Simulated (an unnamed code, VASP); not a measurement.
# TaAgO3 in two plane-wave programs

One calculation is typed for both programs; each brings its own data sets. How far apart do they land? The cell is taken from a series of runs on this material, whose earlier steps may have relaxed, scaled, displaced or heated it; both programs get it as it stands.

Main program and level: unnamed code; plane waves, with VASP 6.6.1 beside it; LDA.

In doubt: one-shot GW on d or f shells is unsure (step 3), so the values of those runs are not to be relied on.

### Step 1. The starting structure

The structure is trigonal, space group R3c (No. 161). The conventional cell has a = 5.528 Å, b = 5.528 Å, c = 13.716 Å, α = 90.00°, β = 90.00°, γ = 120.00°. Ta has 6 O at 1.96 to 2.03 Å nearest. Nearest to Ag lie 6 O at 2.40 to 2.78 Å. Nearest to O lie 2 Ta at 1.96 to 2.03 Å and 2 Ag at 2.40 to 2.78 Å. Farther neighbours and most contacts between anions are not listed.

### Step 2. VASP: G0W0 gap, LDA

Quasiparticle shifts depend on high empty states and on the cores, so they are the hardest test of two PAW sets.

Lines of VASP's logs that name or quote its potential files are left out.

The run reads the wave functions of an earlier VASP run, which isn't shown here.

INCAR reads:

```
SYSTEM = TaAgO3
PREC = Accurate
ENCUT = 440
ISMEAR = 0
SIGMA = 0.01
LREAL = .FALSE.
GGA = CA
NBANDS = 308
LASPH = .TRUE.
ALGO = EVGW0
NELMGW = 1
ENCUTGW = 96
NOMEGA = 64
PRECFOCK = Fast
NBANDSGW = 58
LWAVE = .FALSE.
LCHARG = .FALSE.
```

POSCAR reads:

```
TaAgO3
1.0
    2.7640500000      1.5958250116      4.5719666667
   -2.7640500000      1.5958250116      4.5719666667
    0.0000000000     -3.1916500231      4.5719666667
Ta Ag O
2 2 6
Direct
    0.9973613297      0.9973613297      0.9973613297
    0.4973613297      0.4973613297      0.4973613297
    0.2490011846      0.2490011846      0.2490011846
    0.7490011846      0.7490011846      0.7490011846
    0.8177770222      0.6856263343      0.2524341291
    0.2524341291      0.8177770222      0.6856263343
    0.6856263343      0.2524341291      0.8177770222
    0.7524341291      0.1856263343      0.3177770222
    0.1856263343      0.3177770222      0.7524341291
    0.3177770222      0.7524341291      0.1856263343
```

KPOINTS reads:

```
Automatic mesh
0
Gamma
2 2 2
0 0 0
```

Potentials, in the order of the species: Ta_sv_GW, Ag_sv_GW and O_GW (LDA family, release 64).

On the command line:

```console
$ export OMP_NUM_THREADS=3
$ mpirun -np 1 vasp_std
```

Numbers of over 12 decimals in the logs are rounded to 6 here.

Output:

```text
[banner, memory and clock lines left out]
running    1 mpi-ranks, on    1 nodes
 distrk:  each k-point on    1 cores,    1 groups
 distr:  one band on    1 cores,    1 groups
 Offloading initialized ...    1 GPUs detected
 POSCAR found type information on POSCAR TaAgO
 POSCAR found :  3 types and      10 ions
|                                                                             |
|           W    W    AA    RRRRR   N    N  II  N    N   GGGG   !!!           |
|           W    W   A  A   R    R  NN   N  II  NN   N  G    G  !!!           |
|           W    W  A    A  R    R  N N  N  II  N N  N  G       !!!           |
|           W WW W  AAAAAA  RRRRR   N  N N  II  N  N N  G  GGG   !            |
|           WW  WW  A    A  R   R   N   NN  II  N   NN  G    G                |
|           W    W  A    A  R    R  N    N  II  N    N   GGGG   !!!           |
|                                                                             |
|     The default for ENCUTGWSOFT is different in this version of VASP.       |
|     please manually set ENCUTGWSOFT =96 in the INCAR file.                  |
|                                                                             |

 LDA part: xc-table for (Slater(with rela. corr.)+CA(PZ))
 , standard interpolation
 found WAVECAR, reading the header
 POSCAR, INCAR and KPOINTS ok, starting setup
 FFT: planning ... GRIDC
 FFT: planning ... GRID_SOFT
 FFT: planning ... GRID
 reading WAVECAR
 the WAVECAR file was read successfully
 initial charge from wavefunction

 The Fermi energy was updated, please check that it is located mid-gap
 values below the HOMO (VB) or above the LUMO (CB) will cause erroneous energies
 E-fermi :   5.7882

 calculate exact exchange contribution
 the WAVEDER file was read successfully
|                                                                             |
|           W    W    AA    RRRRR   N    N  II  N    N   GGGG   !!!           |
|           W    W   A  A   R    R  NN   N  II  NN   N  G    G  !!!           |
|           W    W  A    A  R    R  N N  N  II  N N  N  G       !!!           |
|           W WW W  AAAAAA  RRRRR   N  N N  II  N  N N  G  GGG   !            |
|           WW  WW  A    A  R   R   N   NN  II  N   NN  G    G                |
|           W    W  A    A  R    R  N    N  II  N    N   GGGG   !!!           |
|                                                                             |
|     Automatic setting of frequency mesh for GW failed. Frequency mesh       |
|     properly not suitable for determining QP energies. Consider             |
|     increasing number of kpoints.                                           |
|                                                                             |

energies w=
    0.000    0.000    0.983    0.000    1.964    0.000    2.940    0.000
    3.910    0.000    4.871    0.000    5.823    0.000    6.764    0.000
    7.692    0.000    8.609    0.000    9.513    0.000   10.404    0.000
   11.283    0.000   12.150    0.000   13.006    0.000   13.852    0.000
   14.690    0.000   15.519    0.000   16.343    0.000   17.162    0.000
   17.979    0.000   18.793    0.000   19.609    0.000   20.427    0.000
   21.249    0.000   22.078    0.000   22.916    0.000   23.765    0.000
   24.628    0.000   25.508    0.000   26.408    0.000   27.332    0.000
   28.281    0.000   29.263    0.000   30.279    0.000   31.336    0.000
   32.440    0.000   33.597    0.000   34.813    0.000   36.099    0.000
   37.463    0.000   38.918    0.000   40.476    0.000   42.155    0.000
   43.972    0.000   45.951    0.000   48.119    0.000   50.510    0.000
   53.165    0.000   56.139    0.000   59.495    0.000   63.320    0.000
   67.725    0.000   72.857    0.000   78.918    0.000   86.187    0.000
   95.069    0.000  106.163    0.000  120.406    0.000  139.342    0.000
  165.713    0.000  204.900    0.000  269.099    0.000  393.138    0.000
 responsefunction array rank=     266
 LDA part: xc-table for (Slater(with rela. corr.)+CA(PZ))
 , standard interpolation

 allocating  64 responsefunctions rank=   266
 shmem allocating  64 responsefunctions rank=   266
 response function shared by NCSHMEM nodes    1
 Doing            64  frequencies on each core in blocks of            64
NQ=   1    0.0000    0.0000    0.0000,
|.........|.........|.........|.........|.........|.........|.........|.........
 performed        349000 updates of chi_q(r,r)
 total number of BLAS operations        187.46 Gflops
NQ=   2    0.5000    0.0000    0.0000,
|.........|.........|.........|.........|.........|.........|.........|.........
 performed        841000 updates of chi_q(r,r)
 total number of BLAS operations        466.08 Gflops
NQ=   3    0.5000    0.5000    0.0000,
|.........|.........|.........|.........|.........|.........|.........|.........
 performed       1333000 updates of chi_q(r,r)
 total number of BLAS operations        720.13 Gflops
NQ=   4    0.5000    0.5000    0.5000,
|.........|.........|.........|.........|.........|.........|.........|.........
 performed       1682000 updates of chi_q(r,r)
 total number of BLAS operations        917.86 Gflops
 resolving degeneracies of screened two electron integrals

 calculate QP shifts <psi_nk| G(iteration)W_0 |psi_nk>: iteration 1
 entering main loop
```

Parts of OUTCAR (step 2):

```text
ion  position               nearest neighbor table
   1  0.997  0.997  0.997-   7 1.96   6 1.96   5 1.96  10 2.03   8 2.03   9 2.03
   2  0.497  0.497  0.497-   8 1.96  10 1.96   9 1.96   6 2.03   7 2.03   5 2.03
   3  0.249  0.249  0.249-
   4  0.749  0.749  0.749-
   5  0.818  0.686  0.252-   1 1.96   2 2.03
   6  0.252  0.818  0.686-   1 1.96   2 2.03
   7  0.686  0.252  0.818-   1 1.96   2 2.03
   8  0.752  0.186  0.318-   2 1.96   1 2.03
   9  0.186  0.318  0.752-   2 1.96   1 2.03
  10  0.318  0.752  0.186-   2 1.96   1 2.03

  LATTYP: Found a trigonal (rhomboedric) cell.
 ALAT       =     5.5757967208
 COS(alpha) =     0.5085176556

 Subroutine GETGRP returns: Found  6 space group operations
 (whereof  3 operations were pure point group operations)

The static configuration has the point symmetry C_3 .
 The point group associated with its full space group is C_3v.

 Found      4 irreducible k-points:

   k-points           NKPTS =      4   k-points in BZ     NKDIM =      8   number of bands    NBANDS=    308

   dimension x,y,z NGX =    40 NGY =   40 NGZ =   40
   dimension x,y,z NGXF=    80 NGYF=   80 NGZF=   80

   ENCUT  =  440.0 eV  32.34 Ry    5.69 a.u.   9.54  9.54  9.54*2*pi/ulx,y,z

   NELECT =     100.0000    total number of electrons

  energy-cutoff  :      440.00
  volume of cell :      121.00
      direct lattice vectors                 reciprocal lattice vectors
     2.764050000  1.595825012  4.571966667     0.180893978  0.104439187  0.072908085
    -2.764050000  1.595825012  4.571966667    -0.180893978  0.104439187  0.072908085
     0.000000000 -3.191650023  4.571966667     0.000000000 -0.208878374  0.072908085

 k-points in reciprocal lattice and weights: Automatic mesh
   0.00000000  0.00000000  0.00000000       0.125
   0.50000000  0.00000000  0.00000000       0.375
   0.50000000  0.50000000  0.00000000       0.375
   0.50000000  0.50000000  0.50000000       0.125

 E-fermi :   5.7882

 QP shifts <psi_nk| G(iteration)W_0 |psi_nk>: iteration 1
 for sc-GW calculations column KS-energies equals QP-energies in previous step
 and V_xc(KS)=  KS-energies - (<T + V_ion + V_H > + <T+V_H+V_ion>^1  + <V_x>^1)
 k-point   1 :       0.0000    0.0000    0.0000
  band No.  KS-energies  QP-energies   sigma(KS)   V_xc(KS)     V^pw_x(r,r')   Z            occupation Imag(sigma)
    ...
     47       4.2045       3.6354     -23.0474     -22.2942     -27.9070       0.7555       2.0000       0.4598
     48       4.2849       3.7925     -21.6134     -20.9611     -26.1200       0.7549       2.0000       0.4433
     49       4.8093       4.4919     -22.2245     -21.7999     -27.0666       0.7475       2.0000       0.4328
     50       4.8093       4.4919     -22.2245     -21.7999     -27.0666       0.7475       2.0000       0.4328
     51       6.8616       7.9535     -14.1906     -15.5626     -10.0064       0.7959       0.0000      -0.2984
     52       6.9170       8.0769     -14.4757     -15.9384     -10.2034       0.7929       0.0000      -0.3109
     53       6.9170       8.0769     -14.4757     -15.9384     -10.2034       0.7929       0.0000      -0.3109
     54       7.2316       8.1730     -12.9400     -14.1142      -8.8843       0.8018       0.0000      -0.2713
    ...

 k-point   2 :       0.5000    0.0000    0.0000
  band No.  KS-energies  QP-energies   sigma(KS)   V_xc(KS)     V^pw_x(r,r')   Z            occupation Imag(sigma)
    ...
     47       4.6069       4.0520     -23.4296     -22.6922     -28.2836       0.7526       2.0000       0.4449
     48       4.6069       4.0520     -23.4296     -22.6922     -28.2836       0.7526       2.0000       0.4449
     49       4.8693       4.3245     -23.6651     -22.9435     -28.5002       0.7551       2.0000       0.4357
     50       4.8693       4.3245     -23.6651     -22.9435     -28.5002       0.7551       2.0000       0.4357
     51       8.2311       9.4366     -13.5250     -15.0527      -8.7607       0.7891       0.0000      -0.3641
     52       8.2311       9.4366     -13.5250     -15.0527      -8.7607       0.7891       0.0000      -0.3641
     53       8.7300      10.0441     -15.0559     -16.7492     -10.5572       0.7761       0.0000      -0.3860
     54       8.7300      10.0441     -15.0559     -16.7492     -10.5572       0.7761       0.0000      -0.3860
    ...

 k-point   3 :       0.5000    0.5000    0.0000
  band No.  KS-energies  QP-energies   sigma(KS)   V_xc(KS)     V^pw_x(r,r')   Z            occupation Imag(sigma)
    ...
     47       4.6793       4.0873     -23.8866     -23.1010     -28.8229       0.7536       2.0000       0.4442
     48       4.6889       4.1495     -23.4164     -22.7009     -28.2350       0.7539       2.0000       0.4435
     49       4.8270       4.2340     -23.9290     -23.1438     -28.7829       0.7552       2.0000       0.4402
     50       4.8424       4.2738     -23.8232     -23.0699     -28.6681       0.7548       2.0000       0.4364
     51       6.7070       7.9171     -13.5975     -15.1188      -9.1196       0.7954       0.0000      -0.3174
     52       8.5480       9.8662     -15.3372     -17.0355     -11.0807       0.7762       0.0000      -0.3585
     53       8.9393      10.3030     -15.7297     -17.5006     -11.4705       0.7701       0.0000      -0.3842
     54       9.0590      10.4538     -15.6985     -17.5050     -11.2642       0.7721       0.0000      -0.3951
    ...

 k-point   4 :       0.5000    0.5000    0.5000
  band No.  KS-energies  QP-energies   sigma(KS)   V_xc(KS)     V^pw_x(r,r')   Z            occupation Imag(sigma)
    ...
     47       4.6584       4.1288     -23.4152     -22.7107     -28.3174       0.7516       2.0000       0.4446
     48       4.6584       4.1288     -23.4152     -22.7107     -28.3174       0.7516       2.0000       0.4446
     49       4.6584       4.1288     -23.4152     -22.7107     -28.3174       0.7516       2.0000       0.4446
     50       4.6584       4.1288     -23.4152     -22.7107     -28.3174       0.7516       2.0000       0.4446
     51       8.1731       9.3429     -13.1861     -14.6642      -8.4263       0.7915       0.0000      -0.3602
     52       8.1731       9.3429     -13.1861     -14.6642      -8.4263       0.7915       0.0000      -0.3602
     53       8.9715      10.3197     -15.4412     -17.1874     -10.9199       0.7720       0.0000      -0.4038
     54       8.9715      10.3197     -15.4412     -17.1874     -10.9199       0.7720       0.0000      -0.4038
    ...
```

### Going back to the frequency grid

One thing was left open. The log of VASP's run of step 2 says:

```text
 -----------------------------------------------------------------------------
|                                                                             |
|           W    W    AA    RRRRR   N    N  II  N    N   GGGG   !!!           |
|           W    W   A  A   R    R  NN   N  II  NN   N  G    G  !!!           |
|           W    W  A    A  R    R  N N  N  II  N N  N  G       !!!           |
|           W WW W  AAAAAA  RRRRR   N  N N  II  N  N N  G  GGG   !            |
|           WW  WW  A    A  R   R   N   NN  II  N   NN  G    G                |
|           W    W  A    A  R    R  N    N  II  N    N   GGGG   !!!           |
|                                                                             |
|     Automatic setting of frequency mesh for GW failed. Frequency mesh       |
|     properly not suitable for determining QP energies. Consider             |
|     increasing number of kpoints.                                           |
|                                                                             |
 -----------------------------------------------------------------------------
```

With NOMEGA = 64 and the range left to VASP, the grid reaches 393 eV, and near 10 eV its points lie 0.89 eV apart. Its first step, 0.98 eV, is too large beside a starting gap of 1.84 eV. The warning suggests more k points, but the grid itself can be refined on the same mesh. A coarse grid also brings a wide broadening, because the default CSHIFT goes as OMEGAMAX/NOMEGA, and that shifts the quasiparticle levels.

The cure is more frequencies, with the end of the grid's dense part (OMEGAMAX) set by hand. CSHIFT is fixed as well, or the broadening would change with every grid. After a fresh ground state and empty bands, the GW step runs with these changes:

```diff
-NOMEGA = 64
+NOMEGA = 384
+MAXMEM = 1400
+OMEGAMAX = 30
+CSHIFT = 0.2
```

MAXMEM only caps each rank's memory. Started by `mpirun -np 14 vasp_std`, it gives these band edges in OUTCAR:

```text
 k-point   1 :       0.0000    0.0000    0.0000
  band No.  KS-energies  QP-energies   sigma(KS)   V_xc(KS)     V^pw_x(r,r')   Z            occupation Imag(sigma)
    ...
     50       4.8093       4.6380     -22.0370     -21.7999     -27.0666       0.7224       2.0000       0.0622
    ...
 k-point   3 :       0.5000    0.5000    0.0000
  band No.  KS-energies  QP-energies   sigma(KS)   V_xc(KS)     V^pw_x(r,r')   Z            occupation Imag(sigma)
    ...
     51       6.7070       7.7595     -13.7571     -15.1188      -9.1196       0.7729       0.0000      -0.0464
```

One finer run alone wouldn't show convergence, so it is part of a series:

| run | NOMEGA | OMEGAMAX (eV) | CSHIFT (eV) | spacing near 10 eV (eV) | grid warning | gap (eV) |
| --- | --- | --- | --- | --- | --- | --- |
| first run | 64 | default | default | 0.89 | yes | 3.425 |
| the same again | 64 | default | default | 0.89 | yes | 3.425 |
| test | 192 | 30 | 0.4 | 0.31 | no | 3.143 |
| test | 192 | 30 | 0.2 | 0.31 | no | 3.119 |
| rerun | 384 | 30 | 0.2 | 0.15 | no | 3.122 |

Doubling the grid from 192 to 384 points moves the gap by 2 meV, and the warning is gone. Halving the broadening from 0.4 to 0.2 eV moves it by 24 meV. The rerun is thus converged in the frequency integration to about 0.02 eV. Differences are taken before rounding. The first run was on 1 × NVIDIA H100 80GB HBM3 (shared with other runs) with 1 MPI rank × 3 threads of AMD EPYC 7R13 (Zen 3), shared host. The new runs used another build of VASP 6.6.1, on 14 MPI ranks of AMD EPYC (Zen 4) in a virtual machine, shared host.

The quasiparticle gap on this mesh is 3.12 eV, not 3.43 eV: the first grid put it 0.30 eV (10 %) too high. The smallest direct gap goes from 3.46 to 3.17 eV. Any other number that rests on VASP's first quasiparticle levels is still that of the coarse grid. The reruns keep the bands, response cutoff and k mesh of the first, so they say nothing about convergence in those.

[end of part 1 of 2]

[Lines on the potential files, build, host, timing and source positions are cut from VASP's logs without a mark.]

[Logs are printed without paths, hosts, clocks, repeated set-up lines and the standing remarks that a program may print on its own settings, such as how far it seeks lower states.]

[Hosts, paths, dates, database ids (printed as entryN), source tags and the programs' standing remarks are cut or masked in the printed files.]

[VASP runs that did not converge can be left out without a line of their own.]
